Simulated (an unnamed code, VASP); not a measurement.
# InAs in two plane-wave programs, part 3 of 3

Wanted: the spread between two codes on one cell, functional and k mesh. The structure shown comes from an earlier run, which isn't shown and may have moved the atoms alone.

VASP 6.6.1 and the unnamed code.

So far: unnamed code: elastic constants, PBEsol, pair 1; VASP: elastic constants, PBEsol, pair 1; Side by side; Other set-ups; the unnamed code: elastic constants, PBEsol, pair 2; VASP: elastic constants, PBEsol, pair 2.

## 8. Side by side

What differs besides the data sets and the points named for the pairs above, as far as they apply: the data sets hold 28 valence electrons in the unnamed code (on its default PAW (the set named soft_2) files) and 18 in VASP. Total energies have different zeros and are not compared.

Compared:

| quantity | unnamed code | VASP | difference |
| --- | --- | --- | --- |
| C11 (GPa) | 32.3 | 33.1 | -2.54 % |
| C22 (GPa) | 32.3 | 33.1 | -2.54 % |
| C33 (GPa) | 32.3 | 33.1 | -2.54 % |
| C12 (GPa) | 40.9 | 41.1 | -0.41 % |
| C13 (GPa) | 40.9 | 41.1 | -0.41 % |
| C23 (GPa) | 40.9 | 41.1 | -0.41 % |
| C44 (GPa) | -204.6 | -277.2 | -26.17 % |
| C55 (GPa) | -204.6 | -277.2 | -26.17 % |
| C66 (GPa) | -204.6 | -277.2 | -26.17 % |

## 9. The unnamed code: elastic constants, PBEsol, pair 3

Elastic constants are differences of stresses under small strains, so they test the stress and the mesh. The cell compared in this pair holds 56.48 Å³, against 64.70 Å³ for the pair before.

The structure shown comes from an earlier run, which isn't shown and may have moved the atoms alone.

input.yaml reads:

```yaml
crystal:
  lattice:
    - [0.0, 3.0452884859, 3.0452884859]
    - [3.0452884859, 0.0, 3.0452884859]
    - [3.0452884859, 3.0452884859, 0.0]
  atoms:
    - { symbol: In, position: [0.0, 0.0, 0.0] }
    - { symbol: As, position: [0.25, 0.25, 0.25] }
kpoints:
  mp_grid: { grid: [6, 6, 6] }
hamiltonian:
  xc: pbesol
scf:
  occupations: { method: gaussian, width: 0.1 }
output:
  forces: true
  stress: true
  eigenvalues: true
elastic:
  mode: relaxed_ion
  stencil: two_point
```

The run is started by

```
$ dft run input.yaml --threads 4 --pin off --max-ram 8192MiB --backend cpu --events-out ev --progress --plain --runs-dir out
```

Numbers of over 12 decimals in the logs are rounded to 6 here.

What it wrote:

```text
[...]
Crystal: 2 atoms, lattice volume = 56.483 Å³
Basis set: ecut = 420 eV, 1067 PW (Γ), exchange–correlation on 60×60×60 points (8 copies of the dense FFT grid, shifted against one another)
Bands: 18, of which v1, the nominal top of the filled ones, is band 14 counted from 1 (13 counted from 0)
Symmetry: 24 space group operations
[...]
k-points: 16 of 216 (time reversal used)
[...]
2.000e-3       0.1778      -10338.8095286       5    7746   1125   relax 0 steps, max|allowed force component| 8.67e-19 eV/Å
[...]
δ    σ_23 (GPa)             F (eV)   n_scf  n_hpsi   n_pw
    -2.000e-3      -0.0651      -10338.8095761       3    9186   1123   relax 3 steps, max|allowed force component| 1.09e-6 eV/Å
     2.000e-3       0.0651      -10338.8095761       3    9184   1123   relax 2 steps, max|allowed force component| 3.50e-6 eV/Å
[key lines of the parts left out:]
SCF converged after 10 iterations
Free energy (F): -10338.809591 eV
Fermi energy:    7.461882 eV
P = ⅓ Tr σ = -0.0237 GPa (-0.237 kbar)
```

The job ended after 9.5 s (4 threads of Arm Neoverse V2, shared host; peak memory 0.4 GiB).

## 10. VASP: elastic constants, PBEsol, pair 3

The same cell, functional, mesh and smearing now go to VASP, with its own data sets.

INCAR reads:

```
SYSTEM = InAs
PREC = Accurate
ENCUT = 500
EDIFF = 1E-08
NELM = 120
ISMEAR = 0
SIGMA = 0.1
LREAL = .FALSE.
ALGO = Normal
GGA = PS
NBANDS = 15
LORBIT = 11
LWAVE = .FALSE.
LCHARG = .FALSE.
ISIF = 3
IBRION = 6
NFREE = 2
POTIM = 0.015
NSW = 1
LASPH = .TRUE.
GGA_COMPAT = .FALSE.
KPAR = 2
```

POSCAR reads:

```
InAs
1.0
    0.0000000000      3.0452884859      3.0452884859
    3.0452884859      0.0000000000      3.0452884859
    3.0452884859      3.0452884859      0.0000000000
In As
1 1
Direct
    0.0000000000      0.0000000000      0.0000000000
    0.2500000000      0.2500000000      0.2500000000
```

KPOINTS reads:

```
Automatic mesh
0
Gamma
6 6 6
0 0 0
```

PAW data sets: In_d and As (PBE family, release 64).

The run is started by

```
$ mpirun -np 2 vasp_std
```

What it wrote:

```text
[... set-up lines as in an earlier step ...]
 entering main loop
       N       E                     dE             d eps       ncg     rms          rms(c)
DAV:   1     0.109489696107E+03    0.10949E+03   -0.82894E+03   480   0.124E+03
DAV:   2    -0.145033748837E+01   -0.11094E+03   -0.10650E+03   515   0.291E+02
DAV:   3    -0.858054687532E+01   -0.71302E+01   -0.71001E+01   641   0.763E+01
DAV:   4    -0.875786070934E+01   -0.17731E+00   -0.17727E+00   548   0.136E+01
[...]
DAV:  15    -0.847162507606E+01   -0.46080E-07   -0.25361E-09   415   0.620E-04    0.482E-04
DAV:  16    -0.847162508886E+01   -0.12802E-07   -0.15777E-09   345   0.408E-04    0.981E-05
DAV:  17    -0.847162509067E+01   -0.18147E-08   -0.90146E-10   324   0.232E-04
   1 F= -.84716251E+01 E0= -.84712680E+01  d E =-.714221E-03
[... from here on, the cycles between the ionic steps are left out ...]
   2 F= -.84689397E+01 E0= -.84686151E+01  d E =-.649187E-03
   9 F= -.84694026E+01 E0= -.84690537E+01  d E =-.697818E-03
  10 F= -.84694029E+01 E0= -.84690539E+01  d E =-.697832E-03
  11 F= -.84694025E+01 E0= -.84690536E+01  d E =-.697821E-03
  12 F= -.84694029E+01 E0= -.84690540E+01  d E =-.697829E-03
  13 F= -.84694026E+01 E0= -.84690536E+01  d E =-.697820E-03
  14 F= -.84708391E+01 E0= -.84705010E+01  d E =-.676167E-03
  15 F= -.84708391E+01 E0= -.84705010E+01  d E =-.676208E-03
  16 F= -.84708362E+01 E0= -.84704981E+01  d E =-.676161E-03
  17 F= -.84708362E+01 E0= -.84704981E+01  d E =-.676171E-03
 Finite differences progress:
  Degree of freedom:   8/  8
  Displacement:        2/  2
  Total:              16/ 16
```

Hardware: 2 MPI ranks of Intel Xeon Platinum 8259CL at 2.50GHz (Skylake/Cascade Lake), shared host.

From OUTCAR (step 10):

```text
  Total        0.0249720      0.0268233      0.0268233      0.0000000      0.1146380      0.0000000
  in kB        0.7083504      0.7608646      0.7608646      0.0000000      3.2517997      0.0000000
  external PRESSURE =       0.7433599 kB  Pullay stress =       0.0000000 kB

 POSITION                                       TOTAL-FORCE (eV/Angst)
 -----------------------------------------------------------------------------------
      0.00000      0.00000      0.00000        -0.105334     -0.000000     -0.000000
      1.50764      1.52264      1.52264         0.105334      0.000000      0.000000
 -----------------------------------------------------------------------------------
    total drift:                               -0.000056     -0.000000      0.000000

  FREE ENERGIE OF THE ION-ELECTRON SYSTEM (eV)
  ---------------------------------------------------
  free  energy   TOTEN  =        -8.4708361910 eV

  energy  without entropy=       -8.4701600201  energy(sigma->0) =       -8.47049811

[... 3 further parts left out ...]
[key lines of the parts left out:]
E-fermi :   4.1977
```

Levels, forces or a CONTCAR printed for this step are those of its last displaced cell, not of the structure at rest.

## 11. Differences

What differs besides the data sets and the points named for the pairs above, as far as they apply: the data sets hold 28 valence electrons in the unnamed code (on its default PAW (the set named soft_2) files) and 18 in VASP. Total energies have different zeros and are not compared.

The two programs side by side:

| quantity | unnamed code | VASP | difference |
| --- | --- | --- | --- |
| C11 (GPa) | 77.1 | 77.3 | -0.27 % |
| C22 (GPa) | 77.1 | 77.3 | -0.27 % |
| C33 (GPa) | 77.1 | 77.3 | -0.27 % |
| C12 (GPa) | 44.8 | 45.1 | -0.57 % |
| C13 (GPa) | 44.8 | 45.1 | -0.57 % |
| C23 (GPa) | 44.8 | 45.1 | -0.57 % |
| C44 (GPa) | 32.5 | 32.6 | -0.14 % |
| C55 (GPa) | 32.5 | 32.6 | -0.14 % |
| C66 (GPa) | 32.5 | 32.6 | -0.14 % |

## 12. Outcome

- difference in C44 (elastic constants, PBEsol, pair 1): 1.5e5 %
- difference in C44 (elastic constants, PBEsol, pair 2): -26 %
- difference in C12 (elastic constants, PBEsol, pair 3): -0.57 %

The difference in C44 is 1.5e5 % (elastic constants, PBEsol, pair 1), beyond the 5 % picked in this series as the mark of a large difference. The data sets hold unlike numbers of valence electrons (28 in the unnamed code and 18 in VASP), so part of the differences may come from the potentials. Elastic constants, PBEsol, pair 1, VASP with the data sets In_d and As_d and a cutoff of 600 eV: the difference in C11 goes from -2.6 to 5.2 %; the difference in C22 goes from -2.6 to 5.2 %; the difference in C33 goes from -2.6 to 5.2 %; the difference in C12 goes from 0.46 to -0.18 %; the difference in C13 goes from 0.46 to -0.18 %; the difference in C23 goes from 0.46 to -0.18 %. What causes the difference of the elastic constants, PBEsol, pair 2 pair stays open here. 2 further pairs of this series are not shown here. How closely two codes agree says nothing of how well the functional describes the real material.

## Correction: too coarse a k mesh for elastic constants

This part doesn't show the input or log of the run discussed here.

The elastic constants of VASP's elastic run of InAs at PBEsol with a volume of 32.35 Å³ an atom come from a 2×2×2 mesh. They are small differences of stresses, which magnify any error of sampling. Where there is no gap, a strain also moves states across the Fermi level, and with few k points each crossing weighs heavily, so the shear constants above all can be far off. VASP doesn't warn of that. The tensor has a negative eigenvalue, which would make the crystal mechanically unstable.

Below, "first run" is VASP's elastic run of InAs at PBEsol with a volume of 32.35 Å³ an atom, whose input and log are not printed here. The reruns have denser meshes. The cell needs mending first: a single point on a 14×14×14 mesh shows a stress of up to 5.5 GPa on it. It is relaxed there (ISIF = 3; 2 runs), which takes its volume from 32.35 to 28.23 Å³ an atom, and the series runs on that cell. The relaxation frees the cell's shape and the atoms too, within their symmetry. So the new constants are those of the relaxed structure (space group No. 216), which lies 0.079 eV an atom below the first run's on that mesh, and needn't be the material's lowest. Changes from the first run's INCAR to the rerun's:

```diff
-KPAR = 2
+KPAR = 8
```

The rerun's KPOINTS:

```
Automatic mesh
0
Gamma
16 16 16
0 0 0
```

KPAR sets how the ranks divide the work, and VASP may round the number of bands up to suit it. The runs side by side:

| run | k mesh | volume (Å³/atom) | C11 (GPa) | C12 (GPa) | C44 (GPa) |
| --- | --- | --- | --- | --- | --- |
| first run | 2×2×2 | 32.35 | 33.1 | 41.1 | -277.2 |
| the same again | 2×2×2 | 32.35 | 33.1 | 41.1 | -277.1 |
| test | 10×10×10 | 28.23 | 78.2 | 44.4 | 35.0 |
| test | 12×12×12 | 28.23 | 78.4 | 44.3 | 35.3 |
| rerun | 16×16×16 | 28.23 | 78.5 | 44.2 | 35.5 |

The last three rows agree within 0.6 GPa, though the series still drifts, so more may remain. The first run was on 2 MPI ranks of Intel Xeon Platinum 8259CL at 2.50GHz (Skylake/Cascade Lake), shared host. The later ones used another build of VASP 6.6.1, on AMD EPYC (Zen 3 and Zen 4) in virtual machines on shared hosts.

C11 goes from 33.1 to 78.5 GPa, C12 goes from 41.1 to 44.2 GPa (+7.6 %) and C44 goes from -277.2 to 35.5 GPa. The rerun's tensor is that of a stable crystal, so the instability came from the set-up. The first constants, modes and cell are no properties of InAs. The unnamed code's run of that pair had the same setting and wasn't repeated, so the pair only shows how the two programs differ on such a set-up. The constants that this study has on 1×1×1 and 6×6×6 are from a coarser mesh than the series needed too, and shouldn't be taken as converged.

[Lines on the potential files, build, host, timing and source positions are cut from VASP's logs without a mark.]

[Logs are printed without paths, hosts, clocks, repeated set-up lines and the standing remarks that a program may print on its own settings, such as how far it seeks lower states.]

[Hosts, paths, dates, database ids (printed as entryN), source tags and the programs' standing remarks are cut or masked in the printed files.]

[VASP runs that did not converge can be left out without a line of their own.]
